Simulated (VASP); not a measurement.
# MnFe3: a series over U

Aim: follow the moments and the gap of MnFe3 as U grows. The start is a computed cell from the Materials Project.

Method: r2SCAN, spin-polarised from a ferrimagnetic start; plane waves and PAW (Fe, Mn), in the first sound run; inputs show where later runs differ, in VASP 6.6.1.

Report form: the programs' logs are mostly left out.

## Step 1: The starting structure

It takes space group P-6m2 (No. 187, hexagonal). The conventional cell has a = 2.470 Å, b = 2.470 Å, c = 7.827 Å, α = 90.00°, β = 90.00°, γ = 120.00°. Nearest to Fe lie 9 Fe at 2.42 to 2.47 Å and 3 Mn at 2.42 Å. Nearest to Fe lie 12 Fe at 2.42 to 2.47 Å. Nearest to Mn lie 6 Fe at 2.42 Å and 6 Mn at 2.47 Å. Farther neighbours are not listed.

As a file:

```cif
data_structure
_symmetry_space_group_name_H-M 'P 1'
_symmetry_Int_Tables_number 1
_cell_length_a 2.4703
_cell_length_b 2.4703
_cell_length_c 7.8265
_cell_angle_alpha 90.000
_cell_angle_beta 90.000
_cell_angle_gamma 120.000
_cell_volume 41.36
loop_
_atom_site_label
_atom_site_type_symbol
_atom_site_fract_x
_atom_site_fract_y
_atom_site_fract_z
_atom_site_occupancy
Fe1 Fe 0.33333 0.66667 0.74948 1
Fe2 Fe 0.33333 0.66667 0.25052 1
Fe3 Fe 0.66667 0.33333 0.50000 1
Mn4 Mn 0.66667 0.33333 0.00000 1
```

## Step 2: Series over U, start order fm, U 0

U penalises partly filled orbitals; repeating the run over U shows how far moments and gap depend on it.

Contents of INCAR:

```
SYSTEM = MnFe3
PREC = Accurate
ENCUT = 350
EDIFF = 1E-06
NELM = 150
ISMEAR = 0
SIGMA = 0.05
LREAL = .FALSE.
ALGO = Normal
METAGGA = R2SCAN
LASPH = .TRUE.
NBANDS = 29
ISPIN = 2
MAGMOM = 3 3 3 4
LMAXMIX = 4
LORBIT = 11
LWAVE = .FALSE.
LCHARG = .FALSE.
KPAR = 2
AMIX = 0.2
BMIX = 1E-04
AMIX_MAG = 0.8
BMIX_MAG = 1E-04
NEDOS = 1200
```

Contents of POSCAR:

```
MnFe3
1.0
    2.4702761989      0.0000000000      0.0000000000
   -1.2351380994      2.1393219426      0.0000000000
    0.0000000000      0.0000000000      7.8265410000
Fe Mn
3 1
Direct
    0.3333333333      0.6666666667      0.7494800000
    0.3333333333      0.6666666667      0.2505200000
    0.6666666667      0.3333333333      0.5000000000
    0.6666666667      0.3333333333      0.0000000000
```

Contents of KPOINTS:

```
Automatic mesh
0
Gamma
8 8 3
0 0 0
```

PAW data sets: Fe and Mn (PBE family, release 64).

The run is started by

```sh
$ mpirun -np 2 vasp_std
```

The job ended after 5.6 min (2 MPI ranks of Intel Xeon Platinum 8488C (Sapphire Rapids), shared host; peak memory 0.31 GiB).

The electronic loop did not meet EDIFF within NELM cycles, so this run is left out of the comparison.

## Step 3: Series over U, start order AFM, U 0

This step: r2SCAN, spin-polarised from a ferrimagnetic start; plane waves and PAW (Fe, Mn) (VASP 6.6.1).

INCAR, as its differences from that of step 2:

```diff
@@ -13,3 +13,3 @@
 ISPIN = 2
-MAGMOM = 3 3 3 4
+MAGMOM = 3 -3 3 -4
 LMAXMIX = 4
```

POSCAR is that of step 2.

KPOINTS is that of step 2.

The run is started by

```sh
$ mpirun -np 2 vasp_std
```

Wall time 77 s (2 MPI ranks); peak memory 0.3 GiB; 2.5 min of CPU time.

The magnetic state follows from one typed start and may not be the lowest. The k-mesh is coarse for a metal. SCAN-type functionals tend to overstate the moments of itinerant magnets. The PAW data sets were made with PBE, which is usual practice but a small mismatch for other functionals. The data set Mn keeps the semicore shell frozen, which is cheaper and a little less accurate.

Numbers from this step:

```yaml
electronic_cycles: 29
electrons: 31
free_energy_toten: -56.1009 eV
energy_at_zero_smearing: -56.0988 eV
fermi_energy: 7.261 eV
moment_of_the_cell_from_the_last_line_of_the_log: 0.5436 μB
labelled_metallic_from_the_levels_on_this_mesh: yes
```

Spin moment in the PAW sphere by atom:

```csv
atom,spin moment in the PAW sphere (μB)
Fe1,2.22
Fe2,-2.12
Fe3,2.20
Mn4,-1.73
```

Force by atom:

```csv
atom,x (eV/Å),y (eV/Å),z (eV/Å),size
Fe1,0.00,0.00,1.14,1.14
Fe2,0.00,0.00,0.61,0.61
Fe3,0.00,0.00,-0.72,0.72
Mn4,0.00,0.00,-1.03,1.03
```

Energy at zero smearing: -56.09880 eV.

## Step 4: Series over U, start order fm, U 1

This step: r2SCAN, DFT+U (Fe d 1 eV, Mn d 1 eV), spin-polarised from a ferromagnetic start; plane waves and PAW (Fe, Mn) (VASP 6.6.1).

INCAR, as its differences from that of step 3:

```diff
@@ -13,3 +13,9 @@
 ISPIN = 2
-MAGMOM = 3 -3 3 -4
+MAGMOM = 3 3 3 4
+LDAU = .TRUE.
+LDAUTYPE = 2
+LDAUL = 2 2
+LDAUU = 1 1
+LDAUJ = 0 0
+LDAUPRINT = 1
 LMAXMIX = 4
```

POSCAR is that of step 3.

KPOINTS is that of step 3.

The run is started by

```sh
$ mpirun -np 2 vasp_std
```

It took 78 s on 2 MPI ranks; peak memory 0.3 GiB; 2.6 min of CPU time.

A U on the itinerant d states of such a compound is hard to justify; it moves the bands at the Fermi level and favours large moments.

Energy at zero smearing: -52.79010 eV.

## Step 5: Series over U, start order AFM, U 1

This step: r2SCAN, DFT+U (Fe d 1 eV, Mn d 1 eV), spin-polarised from a ferrimagnetic start; plane waves and PAW (Fe, Mn) (VASP 6.6.1).

INCAR, as its differences from that of step 4:

```diff
@@ -13,3 +13,3 @@
 ISPIN = 2
-MAGMOM = 3 3 3 4
+MAGMOM = 3 -3 3 -4
 LDAU = .TRUE.
```

POSCAR is that of step 4.

KPOINTS is that of step 4.

The run is started by

```sh
$ mpirun -np 2 vasp_std
```

The job ended after 2.4 min (2 MPI ranks; peak memory 0.32 GiB; 4.7 min of CPU time).

Spin moment in the PAW sphere by atom:

```csv
atom,spin moment in the PAW sphere (μB)
Fe1,2.55
Fe2,-2.38
Fe3,2.55
Mn4,-1.98
```

EDIFF was met while the residual of the charge density, rms(c), still stood at 0.06, so the density had not settled and the numbers of this run are doubtful.

Energy at zero smearing: -52.52569 eV.

## Step 6: Series over U, start order fm, U 4

This step: r2SCAN, DFT+U (Fe d 4 eV, Mn d 4 eV), spin-polarised from a ferromagnetic start; plane waves and PAW (Fe, Mn) (VASP 6.6.1).

INCAR, as its differences from that of step 5:

```diff
@@ -13,8 +13,8 @@
 ISPIN = 2
-MAGMOM = 3 -3 3 -4
+MAGMOM = 3 3 3 4
 LDAU = .TRUE.
-LDAUTYPE = 2
+LDAUTYPE = 1
 LDAUL = 2 2
-LDAUU = 1 1
-LDAUJ = 0 0
+LDAUU = 4 4
+LDAUJ = 0.5 0.5
 LDAUPRINT = 1
```

POSCAR is that of step 5.

KPOINTS is that of step 5.

The run is started by

```sh
$ mpirun -np 2 vasp_std
```

It took 58 s on 2 MPI ranks; peak memory 0.31 GiB.

Spin moment in the PAW sphere by atom:

```csv
atom,spin moment in the PAW sphere (μB)
Fe1,2.85
Fe2,2.85
Fe3,2.84
Mn4,3.77
```

Energy at zero smearing: -46.38830 eV.

The run ends at a pressure of 65.55 GPa, with forces up to 0.059 eV/Å.

## Step 7: Series over U, start order AFM, U 4

This step: r2SCAN, DFT+U (Fe d 4 eV, Mn d 4 eV), spin-polarised from a ferrimagnetic start; plane waves and PAW (Fe, Mn) (VASP 6.6.1).

INCAR, as its differences from that of step 6:

```diff
@@ -13,3 +13,3 @@
 ISPIN = 2
-MAGMOM = 3 3 3 4
+MAGMOM = 3 -3 3 -4
 LDAU = .TRUE.
```

POSCAR is that of step 6.

KPOINTS is that of step 6.

The run is started by

```sh
$ mpirun -np 2 vasp_std
```

Elapsed: 81 s, on 2 MPI ranks; peak memory 0.31 GiB; 2.7 min of CPU time.

Spin moment in the PAW sphere by atom:

```csv
atom,spin moment in the PAW sphere (μB)
Fe1,2.79
Fe2,-2.98
Fe3,2.88
Mn4,-3.96
```

Energy at zero smearing: -45.80928 eV.

The run ends at a pressure of 68.68 GPa, with forces up to 0.28 eV/Å.

## Step 8: Series over U, start order fm, U 6

This step: r2SCAN, DFT+U (Fe d 6 eV, Mn d 6 eV), spin-polarised from a ferromagnetic start; plane waves and PAW (Fe, Mn) (VASP 6.6.1).

INCAR, as its differences from that of step 7:

```diff
@@ -13,8 +13,8 @@
 ISPIN = 2
-MAGMOM = 3 -3 3 -4
+MAGMOM = 3 3 3 4
 LDAU = .TRUE.
-LDAUTYPE = 1
+LDAUTYPE = 2
 LDAUL = 2 2
-LDAUU = 4 4
-LDAUJ = 0.5 0.5
+LDAUU = 6 6
+LDAUJ = 0 0
 LDAUPRINT = 1
```

POSCAR is that of step 7.

KPOINTS is that of step 7.

The run is started by

```sh
$ mpirun -np 2 vasp_std
```

Elapsed: 54 s, on 2 MPI ranks; peak memory 0.3 GiB.

Spin moment in the PAW sphere by atom:

```csv
atom,spin moment in the PAW sphere (μB)
Fe1,3.14
Fe2,3.14
Fe3,3.21
Mn4,4.16
```

Energy at zero smearing: -41.11074 eV.

The run ends at a pressure of 83.29 GPa, with forces up to 0.36 eV/Å.

## Step 9: Series over U, start order AFM, U 6

This step: r2SCAN, DFT+U (Fe d 6 eV, Mn d 6 eV), spin-polarised from a ferrimagnetic start; plane waves and PAW (Fe, Mn) (VASP 6.6.1).

INCAR, as its differences from that of step 8:

```diff
@@ -13,3 +13,3 @@
 ISPIN = 2
-MAGMOM = 3 3 3 4
+MAGMOM = 3 -3 3 -4
 LDAU = .TRUE.
```

POSCAR is that of step 8.

KPOINTS is that of step 8.

The run is started by

```sh
$ mpirun -np 2 vasp_std
```

It took 89 s on 2 MPI ranks; peak memory 0.31 GiB.

Spin moment in the PAW sphere by atom:

```csv
atom,spin moment in the PAW sphere (μB)
Fe1,3.08
Fe2,-3.16
Fe3,3.23
Mn4,-4.28
```

Energy at zero smearing: -40.50597 eV.

The run ends at a pressure of 84.93 GPa, with forces up to 0.33 eV/Å.

## Step 10: Series over U, start order fm, U 8

This step: r2SCAN, DFT+U (Fe d 8 eV, Mn d 8 eV), spin-polarised from a ferromagnetic start; plane waves and PAW (Fe, Mn) (VASP 6.6.1).

INCAR, as its differences from that of step 9:

```diff
@@ -13,3 +13,3 @@
 ISPIN = 2
-MAGMOM = 3 -3 3 -4
+MAGMOM = 3 3 3 4
 LDAU = .TRUE.
@@ -17,3 +17,3 @@
 LDAUL = 2 2
-LDAUU = 6 6
+LDAUU = 8 8
 LDAUJ = 0 0
```

POSCAR is that of step 9.

KPOINTS is that of step 9.

The run is started by

```sh
$ mpirun -np 2 vasp_std
```

It took 68 s on 2 MPI ranks; peak memory 0.3 GiB; 2.2 min of CPU time.

Spin moment in the PAW sphere by atom:

```csv
atom,spin moment in the PAW sphere (μB)
Fe1,3.22
Fe2,3.22
Fe3,3.32
Mn4,4.31
```

Energy at zero smearing: -37.84375 eV.

The run ends at a pressure of 89.11 GPa, with forces up to 0.52 eV/Å.

## Step 11: Series over U, start order AFM, U 8

This step: r2SCAN, DFT+U (Fe d 8 eV, Mn d 8 eV), spin-polarised from a ferrimagnetic start; plane waves and PAW (Fe, Mn) (VASP 6.6.1).

INCAR, as its differences from that of step 10:

```diff
@@ -13,3 +13,3 @@
 ISPIN = 2
-MAGMOM = 3 3 3 4
+MAGMOM = 3 -3 3 -4
 LDAU = .TRUE.
```

POSCAR is that of step 10.

KPOINTS is that of step 10.

The run is started by

```sh
$ mpirun -np 2 vasp_std
```

Elapsed: 95 s, on 2 MPI ranks; peak memory 0.31 GiB.

Energy at zero smearing: -37.40728 eV.

The run ends at a pressure of 96.60 GPa, with forces up to 0.67 eV/Å.

## Step 12: Summary

This step: DFT+U series, r2SCAN; plane waves and PAW (VASP 6.6.1).

This step runs nothing: it gathers the runs above.

Energies at different U are not comparable. U series, by row:

```csv
U (eV),J (eV),LDAUTYPE,start,energy (eV/atom),mean moment (μB),gap on the mesh (eV),pressure (GPa)
0,0,-,afm,-14.02,2.066,0,21.68
1,0,2,fm,-13.2,2.886,0,54.55
1,0,2,afm,-13.13,2.366,0,31.58
4,0.5,1,fm,-11.6,3.08,0,65.55
4,0.5,1,afm,-11.45,3.151,0,68.68
6,0,2,fm,-10.28,3.414,0,83.29
6,0,2,afm,-10.13,3.437,0,84.93
8,0,2,fm,-9.461,3.517,0,89.11
8,0,2,afm,-9.352,3.643,0,96.6
```

## Step 13: Results

```
U = 0 eV, J = 0 eV, afm start   : mean size of the moments 2.07 μB
U = 1 eV, J = 0 eV, fm start    : mean size of the moments 2.89 μB
U = 1 eV, J = 0 eV, afm start   : mean size of the moments 2.37 μB
U = 4 eV, J = 0.5 eV, fm start  : mean size of the moments 3.08 μB
U = 4 eV, J = 0.5 eV, afm start : mean size of the moments 3.15 μB
U = 6 eV, J = 0 eV, fm start    : mean size of the moments 3.41 μB
U = 6 eV, J = 0 eV, afm start   : mean size of the moments 3.44 μB
U = 8 eV, J = 0 eV, fm start    : mean size of the moments 3.52 μB
U = 8 eV, J = 0 eV, afm start   : mean size of the moments 3.64 μB
```

In words: At U = 4, 6 and 8 eV the two starts end 0.11 to 0.15 eV an atom apart. So large a difference can come from other orbital or spin states as well as from the order, so the rows below need not follow one state over U. In the runs at U = 1, J = 0 eV (afm) the charge density had not settled, so their rows mean little. For the ferromagnetic start without J, from U = 1 to 8 eV the mean moment goes from 2.89 to 3.52 μB, the cell stays metallic, and the pressure goes from 54.6 to 89.1 GPa. A jump between neighbouring rows can also mean that the runs ended in different spin or orbital states. U acts inside the PAW spheres, so the same number means something else in a code with other projectors.

## Correction: the electronic cycle stopped too early

The electronic cycle of the single point in step 5 ended like this:

```text
DAV:  48    -0.525282437344E+02    0.67708E-03   -0.24798E-04  5213   0.175E-01    0.566E-01
DAV:  49    -0.525280202949E+02    0.22344E-03   -0.41000E-05  4648   0.632E-02    0.594E-01
DAV:  50    -0.525280197423E+02    0.55259E-06   -0.14361E-06  2400   0.130E-02
```

It met EDIFF = 1e-06 eV while the density's residual, rms(c) in the last column, was still 0.059. EDIFF only tests the change in energy from one step to the next, and that can pause while the density is still moving.

The rerun has a tighter EDIFF. Gentler mixing helps it to converge. Changes to INCAR:

```diff
-EDIFF = 1E-06
+EDIFF = 1E-09
-NELM = 150
+NELM = 500
-AMIX = 0.2
+AMIX = 0.1
-BMIX = 1E-04
+BMIX = 1
-AMIX_MAG = 0.8
+AMIX_MAG = 0.4
-BMIX_MAG = 1E-04
+BMIX_MAG = 1
+AMIN = 0.01
```

Started by `mpirun -np 2 vasp_std`, it ends with:

```text
DAV:  49    -0.526040331392E+02   -0.28808E-08    0.29966E-13  1495   0.432E-06    0.987E-07
DAV:  50    -0.526040331369E+02    0.22851E-08   -0.39676E-14  1495   0.180E-06    0.635E-07
DAV:  51    -0.526040331369E+02    0.61846E-10    0.33994E-13  1485   0.137E-06
   1 F= -.52604033E+02 E0= -.52601487E+02  d E =-.509148E-02  mag=    -0.3109
```

The runs side by side:

| run | EDIFF (eV) | last rms(c) | energy (eV) | pressure (GPa) | largest atomic moment (μB) | wall time |
| --- | --- | --- | --- | --- | --- | --- |
| first run | 1e-06 | 5.9e-02 | -52.5257 | 31.58 | 2.552 | 2.4 min |
| the same again | 1e-06 | 5.9e-02 | -52.5257 | 31.58 | 2.552 | 1.7 min |
| test | 1e-08 | 9.3e-07 | -52.6015 | 39.85 | 2.910 | 84 s |
| rerun | 1e-09 | 6.4e-08 | -52.6015 | 39.85 | 2.910 | 94 s |

The last step of the series changes these results by at most 0.0001 eV, 0.01 GPa and 0.001 μB, which is about how well the rerun is converged in this setting. The first run was on 2 MPI ranks of Intel Xeon Platinum 8488C (Sapphire Rapids), shared host. The new runs used another build of VASP 6.6.1, on 2 MPI ranks of AMD EPYC (Zen 4) in a virtual machine, shared host.

The energy goes from -52.5257 to -52.6015 eV, the pressure goes from 31.58 to 39.85 GPa and the largest atomic moment goes from 2.552 to 2.910 μB (+14.0 %). The first input, converged more tightly, ends 19 meV an atom lower than the first run, so that run had either stopped well short of this solution or held another electronic state. The rerun also ends with another magnetic moment than the first run. The new values replace the first ones. Whatever else rests on the first run is still printed as it gave it, and may be off too.

## Mending the failed run

The density-of-states run in step 2 didn't reach self-consistency in the 150 steps that NELM allowed. Late in its longest cycle it stood at:

```text
DAV: 148    -0.549456224555E+02    0.60895E-01   -0.19562E-01  3860   0.585E+00    0.155E+00
DAV: 149    -0.549646436510E+02   -0.19021E-01   -0.19234E-02  3219   0.146E+00    0.178E+00
DAV: 150    -0.549287839510E+02    0.35860E-01   -0.41331E-02  3630   0.231E+00
```

VASP says so:

```text
 -----------------------------------------------------------------------------
|                                                                             |
|           W    W    AA    RRRRR   N    N  II  N    N   GGGG   !!!           |
|           W    W   A  A   R    R  NN   N  II  NN   N  G    G  !!!           |
|           W    W  A    A  R    R  N N  N  II  N N  N  G       !!!           |
|           W WW W  AAAAAA  RRRRR   N  N N  II  N  N N  G  GGG   !            |
|           WW  WW  A    A  R   R   N   NN  II  N   NN  G    G                |
|           W    W  A    A  R    R  N    N  II  N    N   GGGG   !!!           |
|                                                                             |
|     The electronic self-consistency was not achieved in the given           |
|     number of steps (NELM). The forces and other quantities evaluated       |
|     might not be reliable so examine the results carefully. If you find     |
|     spurious results, we suggest increasing NELM, if you were close to      |
|     convergence or switching to a different ALGO or adjusting the           |
|     density mixing parameters otherwise.                                    |
|                                                                             |
 -----------------------------------------------------------------------------
```

The first run and the new tries:

| run | outcome | wall time |
| --- | --- | --- |
| first run | not converged after 150 cycles | 5.6 min |
| the same settings | not converged after 150 cycles | 6.9 min |
| more electronic steps | not converged after 400 cycles | 17 min |
| gentler mixing of the density and more electronic steps | converged after 26 cycles | 43 s |

The first run was on 2 MPI ranks of Intel Xeon Platinum 8488C (Sapphire Rapids), shared host. The new runs used another build of VASP 6.6.1, on 4 MPI ranks of AMD EPYC (Zen 3) in a virtual machine, shared host. The input that converged differs from the first in these lines:

```diff
-NELM = 150
+NELM = 400
-KPAR = 2
+KPAR = 4
-AMIX = 0.2
+AMIX = 0.1
-BMIX = 1E-04
+BMIX = 1
-AMIX_MAG = 0.8
+AMIX_MAG = 0.4
-BMIX_MAG = 1E-04
+BMIX_MAG = 1
+AMIN = 0.01
```

KPAR shares the k points among the ranks. Started by `mpirun -np 4 vasp_std`, it ends with:

```text
DAV:  24    -0.557532711283E+02    0.17405E-04   -0.59045E-06  2655   0.274E-02    0.202E-02
DAV:  25    -0.557532776541E+02   -0.65258E-05   -0.29030E-06  1702   0.217E-02    0.846E-03
DAV:  26    -0.557532785456E+02   -0.89152E-06   -0.67376E-07  1493   0.126E-02
   1 F= -.55753279E+02 E0= -.55751789E+02  d E =-.297869E-02  mag=    11.1508
```

Among its results: energy -55.7518 eV; no gap; pressure 49.52 GPa; moment of the cell 11.151 μB. The atoms that started with a large moment end with +2.71, +2.71, +2.70 and +3.00 μB. A cycle that is hard to converge can have several self-consistent states close together, and this doesn't show that it found the lowest.

[Lines on the potential files, build, host, timing and source positions are cut from VASP's logs without a mark.]

[Logs are printed without paths, hosts, clocks, repeated set-up lines and the standing remarks that a program may print on its own settings, such as how far it seeks lower states.]

[Hosts, paths, dates, database ids (printed as entryN), source tags and the programs' standing remarks are cut or masked in the printed files.]

[In band tables of VASP the shares of atoms and orbitals are scaled to a sum of 1 inside the atoms' spheres.]

[Runs that stopped without an error message from VASP are left out.]
